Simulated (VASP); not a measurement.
# Ru (P6_3/mmc) in VASP: further runs

The runs below take Ru through vibrations by perturbation theory, single point, with PBEsol.

Program: VASP 6.6.1. These are calculated values, not measurements. Logs are shortened: lines on timing, memory, paths and dates and some standing lists are left out, and cuts for length are marked.

**1. The cell of the first run**

It takes space group P6_3/mmc (No. 194, hexagonal). Conventional cell: a = 2.655 Å, b = 2.655 Å, c = 4.201 Å, α = 90.00°, β = 90.00°, γ = 120.00°. Within 3.4 Å of Ru (site symmetry -6m2) lie 12 Ru at 2.60 to 2.65 Å.

**2. Vibrations by perturbation theory, PBEsol**

Contents of INCAR:

```
SYSTEM = Ru
ALGO     = Normal         ! electronic algorithm
EDIFF    = 1E-8           ! SCF threshold, eV
ENCUT    = 520            ! plane-wave cutoff, eV
GGA      = PS             ! functional
IBRION   = 8              ! ionic algorithm
ISIF     = 2              ! what is computed and relaxed
ISMEAR   = -1             ! smearing method
LASPH    = .TRUE.         ! aspherical terms in the spheres
LCHARG   = .TRUE.         ! write CHGCAR
LREAL    = .FALSE.        ! projectors in reciprocal space
LWAVE    = .FALSE.        ! write WAVECAR
NELM     = 80             ! most SCF steps
NSW      = 1              ! ionic steps
PREC     = Accurate       ! precision mode
SIGMA    = 0.15           ! smearing width, eV
```

Contents of KPOINTS:

```
k-points
0
G
  18 18 10
  0 0 0
```

Contents of POSCAR:

```
Ru
1.0
    2.6548030742      0.0000000000      0.0000000000
   -1.3274015371      2.2991269043      0.0000000000
    0.0000000000      0.0000000000      4.2005460564
Ru
2
Direct
    0.3333333333      0.6666666667      0.2500000000
    0.6666666667      0.3333333333      0.7500000000
```

Potentials or basis: VASP PAW PBE potentials, release 64 (Ru_pv).

The run is started by

```
$ cat potpaw_PBE.64/Ru_pv/POTCAR > POTCAR
$ mpirun -np 1 vasp_std > vasp.out
```

OUTCAR:

```text
SYSTEM = Ru
   EDIFF = 1E-8
   ENCUT = 520
   GGA = PS
   IBRION = 8
   ISIF = 2
   ISMEAR = -1
   LASPH = .TRUE.
   LREAL = .FALSE.
   NELM = 80
   NSW = 1
   PREC = Accurate

 ion  position               nearest neighbor table
   1  0.333  0.667  0.250-   2 2.60   2 2.60   2 2.60   2 2.60   2 2.60   2 2.60
   2  0.667  0.333  0.750-   1 2.60   1 2.60   1 2.60   1 2.60   1 2.60   1 2.60

  LATTYP: Found a hexagonal cell.
 ALAT       =     2.6548030742
 C/A-ratio  =     1.5822439326

  Lattice vectors:

 A1 = (   2.6548030742,   0.0000000000,   0.0000000000)
 A2 = (  -1.3274015371,   2.2991269043,   0.0000000000)
 A3 = (   0.0000000000,   0.0000000000,   4.2005460564)

Analysis of symmetry for initial positions (statically):
=====================================================================
 Subroutine PRICEL returns:
 Original cell was already a primitive cell.

 Routine SETGRP: Setting up the symmetry group for a
 hexagonal supercell.

 Subroutine GETGRP returns: Found 24 space group operations
 (whereof 12 operations were pure point group operations)
 out of a pool of 24 trial point group operations.

The static configuration has the point symmetry D_3d.
 The point group associated with its full space group is D_6h.

Analysis of symmetry for dynamics (positions and initial velocities):
=====================================================================
 Subroutine PRICEL returns:
 Original cell was already a primitive cell.

 Routine SETGRP: Setting up the symmetry group for a
 hexagonal supercell.

 Subroutine GETGRP returns: Found 24 space group operations
 (whereof 12 operations were pure point group operations)
 out of a pool of 24 trial point group operations.

The dynamic configuration has the point symmetry D_3d.
 The point group associated with its full space group is D_6h.

 Subroutine INISYM returns: Found 24 space group operations
 (whereof 12 operations are pure point group operations),
 and found     1 'primitive' translations

----------------------------------------------------------------------------------------

                                     Primitive cell

  volume of cell :      25.6390

  direct lattice vectors                    reciprocal lattice vectors
     2.654803074  0.000000000  0.000000000     0.376675773  0.217473859  0.000000000
    -1.327401537  2.299126904  0.000000000     0.000000000  0.434947718  0.000000000
     0.000000000  0.000000000  4.200546056     0.000000000  0.000000000  0.238064287

  length of vectors
     2.654803074  2.654803074  4.200546056     0.434947718  0.434947718  0.238064287

  position of ions in fractional coordinates (direct lattice)
     0.333333333  0.666666667  0.250000000
     0.666666667  0.333333333  0.750000000

  ion indices of the primitive-cell ions
   primitive index   ion index
                 1           1
                 2           2

----------------------------------------------------------------------------------------

 KPOINTS: k-points

Automatic generation of k-mesh.
 Grid dimensions read from file:
 generate k-points for:   18   18   10

 Generating k-lattice:

  Cartesian coordinates                     Fractional coordinates (reciprocal lattice)
     0.020926432  0.012081881  0.000000000     0.055555556 -0.000000000  0.000000000
     0.000000000  0.024163762  0.000000000     0.000000000  0.055555556  0.000000000
     0.000000000  0.000000000  0.023806429     0.000000000  0.000000000  0.100000000
[... 89 lines left out ...]
  energy-cutoff  :      520.00
  volume of cell :       25.64
 maximum number of plane-waves:       708
 NGX is ok and might be reduce to    20
   NGX =  9   NGY =  9   NGZ = 15

--------------------------------------- Ionic step        1  -------------------------------------------

 number of electron      27.9999992 magnetization

 Free energy of the ion-electron system (eV)
  ---------------------------------------------------
  ext. energy  EPLUGINS =         0.00000000
  ---------------------------------------------------
  free energy    TOTEN  =       -20.35383918 eV

  energy without entropy =      -20.24067223  energy(sigma->0) =      -20.29725571

 E-fermi :  13.7927     XC(G=0): -14.6386

 val. band max:       13.7877596017   @ k =   0.4444   0.1111   0.5000
 cond. band min:      13.7972875819   @ k =   0.2222   0.1111   0.1000
 fundamental gap:      0.0095279803
 Fermi energy:        13.7927002396

 k-point     1 :       0.0000    0.0000    0.0000
  band No.  band energies     occupation
      1     -30.0572      2.00000
      2     -28.9229      2.00000
      3     -28.9229      2.00000
      4     -28.7187      2.00000
      5     -28.7187      2.00000
      6     -28.6692      2.00000
[... 481 lines left out ...]
      5     -29.0203      2.00000
      6     -28.9282      2.00000
[... 10 lines left out ...]
     17      17.8406      0.00000
     18      21.6571      0.00000

 [... further k-points ...]

------------------------ aborting loop because EDIFF is reached ----------------------------------------

  FORCE on cell =-STRESS in cart. coord.  units (eV):
  Direction    XX          YY          ZZ          XY          YZ          ZX
  --------------------------------------------------------------------------------------
  -------------------------------------------------------------------------------------
  Total        2.4037477      2.4037477      2.4098946     -0.0000000      0.0000000     -0.0000000
  in kB      150.2098636    150.2098636    150.5939857     -0.0000000      0.0000000     -0.0000000
  external PRESSURE =     150.3379043 kB  Pullay stress =       0.0000000 kB

 VOLUME and BASIS-vectors are now :
 -----------------------------------------------------------------------------
  energy-cutoff  :      520.00
  volume of cell :       25.64
      direct lattice vectors                 reciprocal lattice vectors
     2.654803074  0.000000000  0.000000000     0.376675773  0.217473859  0.000000000
    -1.327401537  2.299126904  0.000000000     0.000000000  0.434947718  0.000000000
     0.000000000  0.000000000  4.200546056     0.000000000  0.000000000  0.238064287

 POSITION                                       TOTAL-FORCE (eV/Angst)
 -----------------------------------------------------------------------------------
     -0.00000      1.53275      1.05014        -0.000000     -0.000000      0.000000
      1.32740      0.76638      3.15041         0.000000      0.000000      0.000000
 -----------------------------------------------------------------------------------
    total drift:                               -0.000000      0.000000     -0.000000

  FREE ENERGIE OF THE ION-ELECTRON SYSTEM (eV)
  ---------------------------------------------------
  free  energy   TOTEN  =       -20.3538391822 eV

  energy  without entropy=      -20.2406722339  energy(sigma->0) =      -20.29725571

[... ionic steps 2 to 3 ...]

--------------------------------------- Ionic step        4  -------------------------------------------

------------------------ aborting loop because EDIFF is reached ----------------------------------------

[... ionic steps 5 to 5 ...]

--------------------------------------- Ionic step        6  -------------------------------------------

 Free energy of the ion-electron system (eV)
  ---------------------------------------------------
  ---------------------------------------------------
  free energy    TOTEN  =        -0.74450039 eV

  energy without entropy =       -0.74450039

------------------------ aborting loop because EDIFF is reached ----------------------------------------

 INTERNAL STRAIN TENSOR  FOR ION    1  DIRECTION 3   (eV/Angst):
 -----------------------------------------------------------------------------
    -0.06376 -0.00000 -0.00000
     0.00000 -0.06376 -0.00000
     0.00000 -0.00000  0.13471

 INTERNAL STRAIN TENSOR FOR ION    2 for displacements in x,y,z  (eV/Angst):
          X           Y           Z          XY          YZ          ZX
  --------------------------------------------------------------------------------
  x     0.00000     0.00000     0.00000     3.77245     0.00000     0.00000
  y     3.77245    -3.77245    -0.00000     0.00000     0.00000     0.00000
  z    -0.00000    -0.00000     0.00000     0.00000     0.00000     0.00000

 SECOND DERIVATIVES (NOT SYMMETRIZED)
 ------------------------------------
               1X          1Y          1Z          2X          2Y          2Z
  1X    -8.349285   -0.000000    0.000000    8.349285    0.000000    0.000000
  1Y     0.000000   -8.349285    0.000000    0.000000    8.349285    0.000000
  1Z     0.000000    0.000000  -15.941414    0.000000    0.000000   15.941414
  2X     8.349285    0.000000    0.000000   -8.349285   -0.000000    0.000000
  2Y     0.000000    8.349285    0.000000    0.000000   -8.349285    0.000000
  2Z     0.000000    0.000000   15.941414    0.000000    0.000000  -15.941414

 Eigenvectors and eigenvalues of the dynamical matrix
 ----------------------------------------------------

   1 f  =    8.780475 THz    55.169351 2PiTHz  292.885119 cm-1    36.313110 meV
             X         Y         Z           dx          dy          dz
     -0.000000  1.532751  1.050137    -0.000000   -0.000000    0.707107
      1.327402  0.766376  3.150410    -0.000000    0.000000   -0.707107
[... 11 lines left out ...]
   4 f  =    0.000000 THz     0.000000 2PiTHz    0.000001 cm-1     0.000000 meV
             X         Y         Z           dx          dy          dz
     -0.000000  1.532751  1.050137     0.129854    0.690101    0.083059
      1.327402  0.766376  3.150410     0.129854    0.690101    0.083059

   5 f/i=    0.000000 THz     0.000001 2PiTHz    0.000003 cm-1     0.000000 meV
             X         Y         Z           dx          dy          dz
     -0.000000  1.532751  1.050137     0.694487   -0.125318   -0.044540
      1.327402  0.766376  3.150410     0.694487   -0.125318   -0.044540

   6 f/i=    0.000000 THz     0.000001 2PiTHz    0.000004 cm-1     0.000000 meV
             X         Y         Z           dx          dy          dz
     -0.000000  1.532751  1.050137     0.028748   -0.089756    0.700798
      1.327402  0.766376  3.150410     0.028748   -0.089756    0.700798

--------------------------------------------------------------------------------------------------------

 ELASTIC MODULI CONTR FROM IONIC RELAXATION (kBar)
 Direction    XX          YY          ZZ          XY          YZ          ZX
 --------------------------------------------------------------------------------
 XX        -106.5143    106.5143      0.0000     -0.0000      0.0000      0.0000
 YY         106.5143   -106.5143     -0.0000      0.0000      0.0000      0.0000
 ZZ           0.0000     -0.0000     -0.0000     -0.0000      0.0000      0.0000
 XY          -0.0000      0.0000     -0.0000   -106.5143      0.0000      0.0000
 YZ           0.0000      0.0000      0.0000      0.0000      0.0000      0.0000
 ZX           0.0000      0.0000      0.0000      0.0000      0.0000      0.0000
 --------------------------------------------------------------------------------
```

Run time: 17 min. Hardware: 1 thread of Intel Xeon Platinum 8259CL at 2.50GHz (Skylake/Cascade Lake), shared host; peak memory 0.86 GiB.

Results:

```yaml
Highest_phonon_frequency_at_Γ: 293 cm⁻¹
```

Phonon frequencies in cm⁻¹ (negative: imaginary):
```
              q point        frequencies
(0.000, 0.000, 0.000)  0 0 0 212 212 293
```

Caveat: the cell stands under pressure or tension, which shifts response properties; the PAW data sets were made with another functional, which shifts forces and pressure a little.

[end of part 1 of 2]

Follow-up:

The output of one of the VASP runs behind these results (Ru, PBEsol, 18×18×10 mesh) holds a warning:

```
Your highest band is occupied at some k-points! Unless you are
performing a calculation for an insulator or semiconductor, without
unoccupied bands, you have included TOO FEW BANDS!! Please increase
the parameter NBANDS in file INCAR to ensure that the highest band
is unoccupied at all k-points. It is always recommended to include
a few unoccupied bands to accelerate the convergence of
molecular-dynamics runs (even for insulators or semiconductors),
since the presence of unoccupied bands improves wavefunction
prediction and helps to suppress 'band-crossings'.
```

With 18 bands the highest one wasn't always empty. A run without an empty band can't tell whether further states should be occupied, and if they should, its results are off.

The run was repeated with this line in the INCAR, and nothing else changed:

```
NBANDS = 26
```

The warning no longer appears.

|  | first run | second run |
| --- | --- | --- |
| highest mode of the calculated cell (cm⁻¹) | 293 | 293 |

Here the values hardly move, which could only be known by checking.

Both runs used VASP 6.6.1, the later one in a build with local bug fixes. The second took 8.7 min on one core of an Intel Xeon Platinum 8259CL, on a shared host.
